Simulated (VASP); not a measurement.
# SmNbS3 (Pm-3m) in VASP: further runs

The runs below take SmNbS3 through relaxation of cell and atoms, single point, with PBE.

All numbers are computed with VASP 6.6.1; they aren't measurements. Logs are shortened: lines on timing, memory, paths and dates and some standing lists are left out, and cuts for length are marked.

**1. The cell of the first run**

It takes space group Pm-3m (No. 221, cubic). Conventional cell: a = 4.688 Å, b = 4.688 Å, c = 4.688 Å, α = 90.00°, β = 90.00°, γ = 90.00°. Within 4.4 Å of Sm (site symmetry m-3m) lie 12 S at 3.32 Å and 8 Nb at 4.06 Å. Nb (site symmetry m-3m) has 6 S at 2.34 Å within 3.1 Å. S (site symmetry 4/mmm) has 2 Nb at 2.34 Å within 3.1 Å.

The cell was built from a structure type or drawn by symmetry, and may not be a known phase.

**2. Relaxation of cell and atoms, PBE, collinear spin**

Contents of INCAR:

```
ALGO     = Normal         # electronic algorithm
EDIFF    = 1E-7           # SCF threshold, eV
EDIFFG   = -0.04          # ionic threshold
ENCUT    = 500            # plane-wave cutoff, eV
GGA      = PE             # functional
GGA_COMPAT= False        
IBRION   = 2              # ionic algorithm
ISIF     = 3              # what is computed and relaxed
ISMEAR   = 0              # smearing method
ISPIN    = 2              # spin polarisation
LASPH    = True           # aspherical terms in the spheres
LCHARG   = False          # write CHGCAR
LMAXMIX  = 6              # l up to which the mixer works
LORBIT   = 11             # projections on sites
LREAL    = False          # projectors in reciprocal space
LWAVE    = False          # write WAVECAR
MAGMOM   = 0.06 0.4 0.03 0.03 0.03 # initial moments
NELM     = 200            # most SCF steps
NELMIN   = 4            
NSW      = 90             # ionic steps
PREC     = Accurate       # precision mode
SIGMA    = 0.1            # smearing width, eV
```

Contents of KPOINTS:

```
k-points
0
Gamma
  4 4 4
```

Contents of POSCAR:

```
SmNbS3
1.0
    4.6881812300      0.0000000000      0.0000000000
    0.0000000000      4.6881812300      0.0000000000
    0.0000000000      0.0000000000      4.6881812300
Sm Nb S
1 1 3
Direct
    0.0000000000      0.0000000000      0.0000000000
    0.5000000000      0.5000000000      0.5000000000
    0.0000000000      0.5000000000      0.5000000000
    0.5000000000      0.0000000000      0.5000000000
    0.5000000000      0.5000000000      0.0000000000
```

Potentials or basis: VASP PAW PBE potentials, release 64 (Sm_3, Nb_sv, S), 4f in core.

Command:

```
cat potpaw_PBE.64/Sm_3/POTCAR potpaw_PBE.64/Nb_sv/POTCAR potpaw_PBE.64/S/POTCAR > POTCAR
mpirun -np 1 vasp_std > vasp.out
```

OUTCAR:

```text
EDIFF = 1E-7
   EDIFFG = -0.04
   ENCUT = 500
   GGA = PE
   IBRION = 2
   ISIF = 3
   ISMEAR = 0
   ISPIN = 2
   LASPH = True
   LORBIT = 11
   LREAL = False
   NELM = 200
   NELMIN = 4
   NSW = 90
   PREC = Accurate

 ion  position               nearest neighbor table
   1  0.000  0.000  0.000-
   2  0.500  0.500  0.500-   3 2.34   4 2.34   5 2.34   5 2.34   4 2.34   3 2.34
   3  0.000  0.500  0.500-   2 2.34   2 2.34
   4  0.500  0.000  0.500-   2 2.34   2 2.34
   5  0.500  0.500  0.000-   2 2.34   2 2.34

  LATTYP: Found a simple cubic cell.
 ALAT       =     4.6881812300

  Lattice vectors:

 A1 = (   4.6881812300,   0.0000000000,   0.0000000000)
 A2 = (   0.0000000000,   4.6881812300,   0.0000000000)
 A3 = (   0.0000000000,   0.0000000000,   4.6881812300)

Analysis of symmetry for initial positions (statically):
=====================================================================
 Subroutine PRICEL returns:
 Original cell was already a primitive cell.

 Routine SETGRP: Setting up the symmetry group for a
 simple cubic supercell.

 Subroutine GETGRP returns: Found 48 space group operations
 (whereof 48 operations were pure point group operations)
 out of a pool of 48 trial point group operations.

The static configuration has the point symmetry O_h .

Analysis of symmetry for dynamics (positions and initial velocities):
=====================================================================
 Subroutine PRICEL returns:
 Original cell was already a primitive cell.

 Routine SETGRP: Setting up the symmetry group for a
 simple cubic supercell.

 Subroutine GETGRP returns: Found 48 space group operations
 (whereof 48 operations were pure point group operations)
 out of a pool of 48 trial point group operations.

The dynamic configuration has the point symmetry O_h .

Analysis of structural, dynamic, and magnetic symmetry:
=====================================================================
 Subroutine PRICEL returns:
 Original cell was already a primitive cell.

 Routine SETGRP: Setting up the symmetry group for a
 simple cubic supercell.

 Subroutine GETGRP returns: Found 48 space group operations
 (whereof 48 operations were pure point group operations)
 out of a pool of 48 trial point group operations.

The overall configuration has the point symmetry O_h .

 Subroutine INISYM returns: Found 48 space group operations
 (whereof 48 operations are pure point group operations),
 and found     1 'primitive' translations

[... 110 lines left out ...]
   GGA     = PE    functional components
   LHFCALC =     F    Hartree Fock is set to
   AEXX    =    0.0000 exact exchange contribution
   IVDW    =     0    specifies the selected vdW correction
   LEPSILON=     F    determine dielectric tensor
   LRPA    =     F    only Hartree local field effects (RPA)
 conjugate gradient relaxation of ions
 spin polarized calculation
 Gauss-broadening in eV      SIGMA  =   0.10
  energy-cutoff  :      500.00
  volume of cell :      103.04
 maximum number of plane-waves:      2624
 NGX is ok and might be reduce to    36
   NGX = 17   NGY = 17   NGZ = 17

--------------------------------------- Ionic step        1  -------------------------------------------

 number of electron      42.0000006 magnetization       0.7089988

 Free energy of the ion-electron system (eV)
  ---------------------------------------------------
  ext. energy  EPLUGINS =         0.00000000
  ---------------------------------------------------
  free energy    TOTEN  =       -32.21205904 eV

  energy without entropy =      -32.19378379  energy(sigma->0) =      -32.20292142

------------------------ aborting loop because EDIFF is reached ----------------------------------------

  FORCE on cell =-STRESS in cart. coord.  units (eV):
  Direction    XX          YY          ZZ          XY          YZ          ZX
  --------------------------------------------------------------------------------------
  -------------------------------------------------------------------------------------
  Total        3.8361985      3.8361985      3.8361985      0.0000000     -0.0000000      0.0000000
  in kB       59.6483558     59.6483558     59.6483558      0.0000000     -0.0000000      0.0000000
  external PRESSURE =      59.6483558 kB  Pullay stress =       0.0000000 kB
[... 26 lines left out ...]
--------------------------------------- Ionic step        2  -------------------------------------------

 number of electron      41.9999987 magnetization       0.9474277

 E-fermi :   6.2282     XC(G=0):  -9.9788

 val. band max:        6.1848996564   @ k =   0.2500   0.2500   0.0000
 cond. band min:       6.3831272138   @ k =   0.2500   0.2500   0.2500
 fundamental gap:      0.1982275574
 Fermi energy:         6.2281809540

 spin component 1

 k-point     1 :       0.0000    0.0000    0.0000
  band No.  band energies     occupation
      1     -49.9227      1.00000
      2     -37.4220      1.00000
      3     -26.0678      1.00000
      4     -26.0678      1.00000
      5     -26.0678      1.00000
      6     -16.6354      1.00000
[... 590 lines left out ...]
--------------------------------------- Ionic step        3  -------------------------------------------

 number of electron      42.0000011 magnetization       0.8289947

 Free energy of the ion-electron system (eV)
  ---------------------------------------------------
  ext. energy  EPLUGINS =         0.00000000
  ---------------------------------------------------
  free energy    TOTEN  =       -32.31624167 eV

  energy without entropy =      -32.30141937  energy(sigma->0) =      -32.30883052

 E-fermi :   6.7352     XC(G=0): -10.2227

 val. band max:        6.7303410459   @ k =   0.2500   0.2500   0.0000
 cond. band min:       6.8536391176   @ k =   0.2500   0.2500   0.2500
 fundamental gap:      0.1232980716
 Fermi energy:         6.7351511388

 spin component 1

 k-point     1 :       0.0000    0.0000    0.0000
  band No.  band energies     occupation
      1     -49.2982      1.00000
      2     -36.7307      1.00000
      3     -25.4804      1.00000
      4     -25.4804      1.00000
      5     -25.4804      1.00000
      6     -15.9610      1.00000
[... 584 lines left out ...]
  FREE ENERGIE OF THE ION-ELECTRON SYSTEM (eV)
  ---------------------------------------------------
  free  energy   TOTEN  =       -32.3162416719 eV

  energy  without entropy=      -32.3014193669  energy(sigma->0) =      -32.30883052

 reached required accuracy - stopping structural energy minimisation

 total charge

# of ion       s       p       d       tot
------------------------------------------
    1        2.061   5.887   0.664   8.611
    2        2.164   6.054   2.448  10.666
    3        1.335   2.432   0.000   3.768
    4        1.335   2.432   0.000   3.768
    5        1.335   2.432   0.000   3.768
--------------------------------------------------
tot          8.230  19.238   3.112  30.580

 magnetization (x)

# of ion       s       p       d       tot
------------------------------------------
    1        0.002   0.000   0.050   0.052
    2        0.003   0.004   0.447   0.453
    3        0.001   0.015   0.000   0.015
    4        0.001   0.015   0.000   0.015
    5        0.001   0.015   0.000   0.015
--------------------------------------------------
tot          0.008   0.047   0.496   0.552
```

OSZICAR:

```text
N       E                     dE             d eps       ncg     rms          rms(c)
DAV:   1     0.360509710100E+03    0.36051E+03   -0.20128E+04  1000   0.150E+03
DAV:   2    -0.438775911071E+01   -0.36490E+03   -0.35949E+03  1262   0.450E+02
[... 39 lines left out ...]
DAV:   8    -0.323162440915E+02   -0.77856E-04   -0.24712E-04  1657   0.106E-01    0.255E-02
DAV:   9    -0.323162457965E+02   -0.17050E-05   -0.59985E-05  1584   0.404E-02    0.108E-02
DAV:  10    -0.323162433089E+02    0.24876E-05   -0.51008E-06  1482   0.133E-02    0.522E-03
DAV:  11    -0.323162419887E+02    0.13202E-05   -0.20243E-06  1633   0.614E-03    0.128E-03
DAV:  12    -0.323162417357E+02    0.25296E-06   -0.25007E-07   940   0.290E-03    0.827E-04
DAV:  13    -0.323162416719E+02    0.63778E-07   -0.32833E-08   705   0.145E-03
   3 F= -.32316242E+02 E0= -.32308831E+02  d E =-.104183E+00  mag=     0.8290
```

It took 2.3 min on 1 thread of Intel Xeon Platinum 8488C (Sapphire Rapids), shared host; peak memory 0.26 GiB.

What came out:

```yaml
Free_energy: -32.3162 eV
Relaxed_volume: 21.79 Å³/atom
Relaxed_cell: a = 4.776 Å, b = 4.776 Å, c = 4.776 Å, α = 90.00°, β = 90.00°, γ = 90.00°
Space_group_after_relaxing_to_0.1_Å: Pm-3m (No. 221)
Energy_gained_by_relaxing: 20.8 meV/atom
Ionic_steps: 3
Pressure_after_relaxing: 0.0 GPa
Net_moment: 0.83 μB per cell
Site_moments: Sm +0.05; Nb +0.45; S +0.01 μB
Valence_electrons_inside_the_program's_atomic_spheres: Sm 8.61; Nb 10.67; S 3.77
```

The path:
```csv
step,energy change (eV),largest force (eV/Å),pressure (GPa),volume (Å³)
1,0.0000,0.0000,5.96,103.04
2,-0.0154,0.0000,-4.52,114.91
3,-0.1042,0.0000,-0.04,108.97
```

Final structure:
```yaml
crystal:
  lattice:
    - [4.77640, 0.00000, 0.00000]
    - [0.00000, 4.77640, 0.00000]
    - [0.00000, 0.00000, 4.77640]
  atoms:
    - { symbol: Sm, position: [0.00000, 0.00000, 0.00000] }
    - { symbol: Nb, position: [0.50000, 0.50000, 0.50000] }
    - { symbol: S, position: [0.00000, 0.50000, 0.50000] }
    - { symbol: S, position: [0.50000, 0.00000, 0.50000] }
    - { symbol: S, position: [0.50000, 0.50000, 0.00000] }
```

Caveat: the magnetic or orbital state may not be the lowest; the highest band isn't always empty, so the run may have too few bands; spin-orbit coupling is left out, which moves the levels of the heavy elements; the 4f electrons are frozen in the core, so they carry no moment and show no levels.

**3. Single point, PBE, collinear spin**

This run uses another cell than the first one, of 21.71 Å³/atom.

Contents of INCAR:

```
SYSTEM = SmNbS3
PREC = Accurate
ENCUT = 500
EDIFF = 1E-6
ISMEAR = 0
SIGMA = 0.1
LREAL = .FALSE.
LASPH = .TRUE.
NELM = 200
ALGO = Normal
ISIF = 2
LWAVE = .FALSE.
LCHARG = .TRUE.
ISPIN = 2
MAGMOM = 0 0.4 0 0 0
LORBIT = 11
LMAXMIX = 6
GGA = PE
LELF = .TRUE.
LVHAR = .TRUE.
NBANDS = 33
GGA_COMPAT = .FALSE.
```

Contents of KPOINTS:

```
Automatic mesh
0
G
  8 8 8
  0 0 0
```

Edit POSCAR of step 2 so:

```diff
@@ -2,5 +2,5 @@
 1.0
-    4.6881812300      0.0000000000      0.0000000000
-    0.0000000000      4.6881812300      0.0000000000
-    0.0000000000      0.0000000000      4.6881812300
+    4.7701477867      0.0000000000      0.0000000000
+    0.0000000000      4.7701477867      0.0000000000
+    0.0000000000      0.0000000000      4.7701477867
 Sm Nb S
```

Potentials or basis: VASP PAW PBE potentials, release 64 (Sm_3, Nb_sv, S), 4f in core.

Command:

```
cat potpaw_PBE.64/Sm_3/POTCAR potpaw_PBE.64/Nb_sv/POTCAR potpaw_PBE.64/S/POTCAR > POTCAR
mpirun -np 1 vasp_std > vasp.out
```

It took 2.7 min on 1 thread of Intel Xeon Platinum 8488C (Sapphire Rapids), shared host; peak memory 0.36 GiB.

Results (log left out):

- Free energy: -32.4903 eV
- Pressure: -0.3 GPa
- Band gap on the k mesh: zero (filled and empty bands overlap)
- Net moment: 0.00 μB per cell
- Valence electrons inside the program's atomic spheres: Sm 8.61; Nb 10.67; S 3.77

Levels at points of the mesh, in eV from the Fermi level:
Spin up:
```tsv
k point	band 17	band 18	band 19	band 20	band 21	band 22	band 23	band 24	band 25	band 26
(0.00, 0.00, 0.00)	-2.87	-1.79	-1.79	-1.79	-1.75	-1.75	-1.75	-0.47	-0.47	0.51
(0.50, 0.00, 0.00)	-4.53	-4.03	-2.26	-2.26	-1.42	0.58	1.04	1.05	1.28	1.28
(0.50, 0.50, 0.00)	-3.71	-3.71	-3.54	-1.65	0.50	0.97	0.97	1.08	1.89	2.17
(0.50, 0.50, 0.50)	-5.73	-1.37	-1.37	-1.37	0.57	0.82	0.82	0.82	1.46	1.46
```
Spin down:
```
           k point  band 19  band 20  band 21  band 22  band 23  band 24
(0.00, 0.00, 0.00)    -1.79    -1.79    -1.75    -1.75    -1.75    -0.47
(0.50, 0.00, 0.00)    -2.26    -2.26    -1.42     0.58     1.04     1.05
(0.50, 0.50, 0.00)    -3.54    -1.65     0.50     0.97     0.97     1.08
(0.50, 0.50, 0.50)    -1.37    -1.37     0.57     0.82     0.82     0.82
```

Caveat: the magnetic or orbital state may not be the lowest; spin-orbit coupling is left out, which moves the levels of the heavy elements; the 4f electrons are frozen in the core, so they carry no moment and show no levels.

A closer look at the VASP input:

There is a warning in the output of one of the VASP runs behind these results (SmNbS3, PBE, 4×4×4 mesh):

```
Your highest band is occupied at some k-points! Unless you are
performing a calculation for an insulator or semiconductor, without
unoccupied bands, you have included TOO FEW BANDS!! Please increase
the parameter NBANDS in file INCAR to ensure that the highest band
is unoccupied at all k-points. It is always recommended to include
a few unoccupied bands to accelerate the convergence of
molecular-dynamics runs (even for insulators or semiconductors),
since the presence of unoccupied bands improves wavefunction
prediction and helps to suppress 'band-crossings'.
```

With 25 bands the highest one wasn't always empty. A run without an empty band can't tell whether further states should be occupied, and if they should, its results are off.

So the calculation was run again with this line in the INCAR, and nothing else changed:

```
NBANDS = 35
```

The warning no longer appears.

|  | first run | second run |
| --- | --- | --- |
| energy per atom, σ → 0 (eV) | -6.4618 | -6.4618 |
| relaxed volume per atom (Å³) | 21.79 | 21.79 |
| relaxed length of the first cell vector (Å) | 4.776 | 4.776 |
| size of the cell's net moment (μB) | 0.83 | 0.83 |

Here the values hardly move, which could only be known by checking.

Both runs used VASP 6.6.1, the later one in a build with local bug fixes. The second took 194 s on one core of an Intel Xeon Platinum 8375C, on a shared host.
